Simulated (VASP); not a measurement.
# Ca (Fm-3m) in VASP: a series of runs, part 2 of 2

VASP 6.6.1.

## (3) Relaxation of volume and atoms at fixed shape, PBEsol

This run uses another cell than the first one, of 43.67 Å³/atom, 1.069 times its volume.

INCAR reads:

```
SYSTEM = Ca
PREC = Accurate ; ENCUT = 600
EDIFF = 1E-7 ; ISMEAR = 1
SIGMA = 0.05 ; LREAL = .FALSE.
LASPH = .TRUE. ; NELM = 80
ALGO = Normal ; ISIF = 8
LWAVE = .FALSE. ; LCHARG = .FALSE.
GGA = PS ; IBRION = 2
NSW = 80 ; EDIFFG = -0.03
```

KPOINTS reads:

```
Automatic mesh
0
G
  4 4 4
  0 0 0
```

POSCAR reads:

```
Ca
1.0
    5.5900000000      0.0000000000      0.0000000000
    0.0000000000      5.5900000000      0.0000000000
    0.0000000000      0.0000000000      5.5900000000
Ca
4
Direct
    0.0000000000      0.0000000000      0.0000000000
    0.0000000000      0.5000000000      0.5000000000
    0.5000000000      0.0000000000      0.5000000000
    0.5000000000      0.5000000000      0.0000000000
```

Potentials or basis: VASP PAW PBE potentials, release 64 (Ca_sv).

Run with:

```sh
$ cat potpaw_PBE.64/Ca_sv/POTCAR > POTCAR
$ mpirun -np 1 vasp_std > vasp.out
```

OUTCAR:

```text
SYSTEM = Ca
   PREC = Accurate
   ENCUT = 600
   EDIFF = 1E-7
   ISMEAR = 1
   LREAL = .FALSE.
   LASPH = .TRUE.
   NELM = 80
   ISIF = 8
   GGA = PS
   IBRION = 2
   NSW = 80
   EDIFFG = -0.03

 ion  position               nearest neighbor table
   1  0.000  0.000  0.000-
   2  0.000  0.500  0.500-
   3  0.500  0.000  0.500-
   4  0.500  0.500  0.000-

  LATTYP: Found a simple cubic cell.
 ALAT       =     5.5900000000

  Lattice vectors:

 A1 = (   5.5900000000,   0.0000000000,   0.0000000000)
 A2 = (   0.0000000000,   5.5900000000,   0.0000000000)
 A3 = (   0.0000000000,   0.0000000000,   5.5900000000)

Analysis of symmetry for initial positions (statically):
=====================================================================
 Subroutine PRICEL returns following result:

  LATTYP: Found a face centered cubic cell.
 ALAT       =     5.5900000000

  Lattice vectors:

 A1 = (   2.7950000000,  -2.7950000000,   0.0000000000)
 A2 = (   2.7950000000,   0.0000000000,   2.7950000000)
 A3 = (   0.0000000000,  -2.7950000000,   2.7950000000)

   4 primitive cells build up your supercell.

 Routine SETGRP: Setting up the symmetry group for a
 simple cubic supercell.

 Subroutine GETGRP returns: Found 48 space group operations
 (whereof 48 operations were pure point group operations)
 out of a pool of 48 trial point group operations.

The static configuration has the point symmetry O_h .

Analysis of symmetry for dynamics (positions and initial velocities):
=====================================================================
 Subroutine PRICEL returns following result:

  LATTYP: Found a face centered cubic cell.
 ALAT       =     5.5900000000

  Lattice vectors:

[... 99 lines left out ...]
   NSW    =     80    number of steps for IOM
   IBRION =      2    ionic relax: 0-MD 1-quasi-New 2-CG
   NFREE  =      1    steps in history (QN), initial steepest desc. (CG)
   ISIF   =      8    stress and relaxation
   ISYM   =      2    0-nonsym 1-usesym 2-fastsym
   POTIM  = 0.5000    time-step for ionic-motion
   TEBEG  =    0.0;   TEEND  =   0.0 temperature during run
   PSTRESS=    0.0 pullay stress
   NELECT =      40.0000    total number of electrons
   NUPDOWN=      -1.0000    fix difference up-down
   EMIN   =  10.00;   EMAX   =-10.00  energy-range for DOS
   EFERMI =   0.00;   METHOD = LEGACY
   ISMEAR =     1;   SIGMA  =   0.05  broadening in eV -4-tet -1-fermi 0-gaus
   EFERMI_NEDOS =   21; number of points for ismear=-14 and -15
   IALGO  =     38    algorithm
   IMIX   =      4    mixing-type and parameters
     AMIX     =   0.40;   BMIX     =  1.00
     AMIX_MAG =   1.60;   BMIX_MAG =  1.00
  volume/ion in A,a.u.               =      43.67       294.69
  Fermi-wavevector in a.u.,A,eV,Ry     =   1.001574  1.892700 13.648689  1.003150
  Thomas-Fermi vector in A             =   2.134005
   LORBIT       =      0    0 simple, 1 ext, 2 COOP (PROOUT), +10 PAW based schemes
   GGA     = PS    functional components
   LHFCALC =     F    Hartree Fock is set to
   AEXX    =    0.0000 exact exchange contribution
   IVDW    =     0    specifies the selected vdW correction
   LEPSILON=     F    determine dielectric tensor
   LRPA    =     F    only Hartree local field effects (RPA)
 conjugate gradient relaxation of ions
 non-spin polarized calculation
 Methfessel and Paxton  Order N= 1 SIGMA  =   0.05
  energy-cutoff  :      600.00
  volume of cell :      174.68
 maximum number of plane-waves:      5866
 NGX is ok and might be reduce to    48
   NGX = 23   NGY = 23   NGZ = 23

--------------------------------------- Ionic step        1  -------------------------------------------

 number of electron      40.0000008 magnetization

 Free energy of the ion-electron system (eV)
  ---------------------------------------------------
  ext. energy  EPLUGINS =         0.00000000
  ---------------------------------------------------
  free energy    TOTEN  =        -8.51699983 eV

  energy without entropy =       -8.51281574  energy(sigma->0) =       -8.51560513

------------------------ aborting loop because EDIFF is reached ----------------------------------------

  FORCE on cell =-STRESS in cart. coord.  units (eV):
  Direction    XX          YY          ZZ          XY          YZ          ZX
  --------------------------------------------------------------------------------------
  -------------------------------------------------------------------------------------
  Total       -1.1715898     -1.1715898     -1.1715898     -0.0000000     -0.0000000     -0.0000000
  in kB      -10.7460964    -10.7460964    -10.7460964     -0.0000000     -0.0000000     -0.0000000
  external PRESSURE =     -10.7460964 kB  Pullay stress =       0.0000000 kB
[... 63 lines left out ...]
--------------------------------------- Ionic step        3  -------------------------------------------

 number of electron      39.9999996 magnetization

 Free energy of the ion-electron system (eV)
  ---------------------------------------------------
  ext. energy  EPLUGINS =         0.00000000
  ---------------------------------------------------
  free energy    TOTEN  =        -8.55392053 eV

  energy without entropy =       -8.55013233  energy(sigma->0) =       -8.55265780

 E-fermi :   1.9299     XC(G=0):  -7.8978

 val. band max:        1.9243964291   @ k =   0.5000   0.2500   0.2500
 cond. band min:       2.0055324722   @ k =   0.2500   0.2500   0.0000
 fundamental gap:      0.0811360432
 Fermi energy:         1.9298556053

 k-point     1 :       0.0000    0.0000    0.0000
  band No.  band energies     occupation
      1     -39.7882      2.00000
      2     -39.7672      2.00000
      3     -39.7672      2.00000
      4     -39.7672      2.00000
      5     -20.9223      2.00000
      6     -20.9223      2.00000
[... 290 lines left out ...]
  FREE ENERGIE OF THE ION-ELECTRON SYSTEM (eV)
  ---------------------------------------------------
  free  energy   TOTEN  =        -8.5539205254 eV

  energy  without entropy=       -8.5501323346  energy(sigma->0) =       -8.55265780

 reached required accuracy - stopping structural energy minimisation
```

Run time: 9.8 min. Hardware: 1 thread of AMD EPYC, shared host; peak memory 0.31 GiB.

What came out:

* Free energy: -8.5539 eV
* Relaxed volume: 41.08 Å³/atom
* Relaxed cell: a = 5.477 Å, b = 5.477 Å, c = 5.477 Å, α = 90.00°, β = 90.00°, γ = 90.00°
* Space group after relaxing (to 0.05 Å): Fm-3m (No. 225)
* Energy gained by relaxing: 9.2 meV/atom
* Ionic steps: 3
* Pressure after relaxing: 0.0 GPa

Step by step:
| step | energy change (eV) | largest force (eV/Å) | pressure (GPa) | volume (Å³) |
| --- | --- | --- | --- | --- |
| 1 | 0.0000 | 0.0000 | -1.07 | 174.68 |
| 2 | -0.0333 | 0.0000 | -0.36 | 167.38 |
| 3 | -0.0369 | 0.0000 | -0.02 | 164.32 |

Final structure:
```
Ca
1.0
     5.47728    0.00000    0.00000
     0.00000    5.47728    0.00000
     0.00000    0.00000    5.47728
Ca
4
Direct
  0.00000 0.00000 0.00000
  0.00000 0.50000 0.50000
  0.50000 0.00000 0.50000
  0.50000 0.50000 0.00000
```

Caveat: the bands computed are all filled at some k points, so no gap is given; the PAW data sets were made with another functional, which shifts forces and pressure a little.

Follow-up:

The output of one of the VASP runs behind these results (Ca, PBEsol, 4×4×4 mesh) holds a warning:

```
Your highest band is occupied at some k-points! Unless you are
performing a calculation for an insulator or semiconductor, without
unoccupied bands, you have included TOO FEW BANDS!! Please increase
the parameter NBANDS in file INCAR to ensure that the highest band
is unoccupied at all k-points. It is always recommended to include
a few unoccupied bands to accelerate the convergence of
molecular-dynamics runs (even for insulators or semiconductors),
since the presence of unoccupied bands improves wavefunction
prediction and helps to suppress 'band-crossings'.
```

With 24 bands the highest one wasn't always empty. A run without an empty band can't tell whether further states should be occupied, and if they should, its results are off.

The run was repeated with this line in the INCAR, and nothing else changed:

```
NBANDS = 34
```

The warning no longer appears.

|  | first run | second run |
| --- | --- | --- |
| energy per atom, σ → 0 (eV) | -2.1382 | -2.1382 |
| relaxed volume per atom (Å³) | 41.08 | 41.09 |
| relaxed length of the first cell vector (Å) | 5.477 | 5.478 |

Here the values hardly move, which could only be known by checking.

Both runs used VASP 6.6.1, the later one in a build with local bug fixes. The second took 177 s on one core of an Intel Xeon Platinum 8259CL, on a shared host.
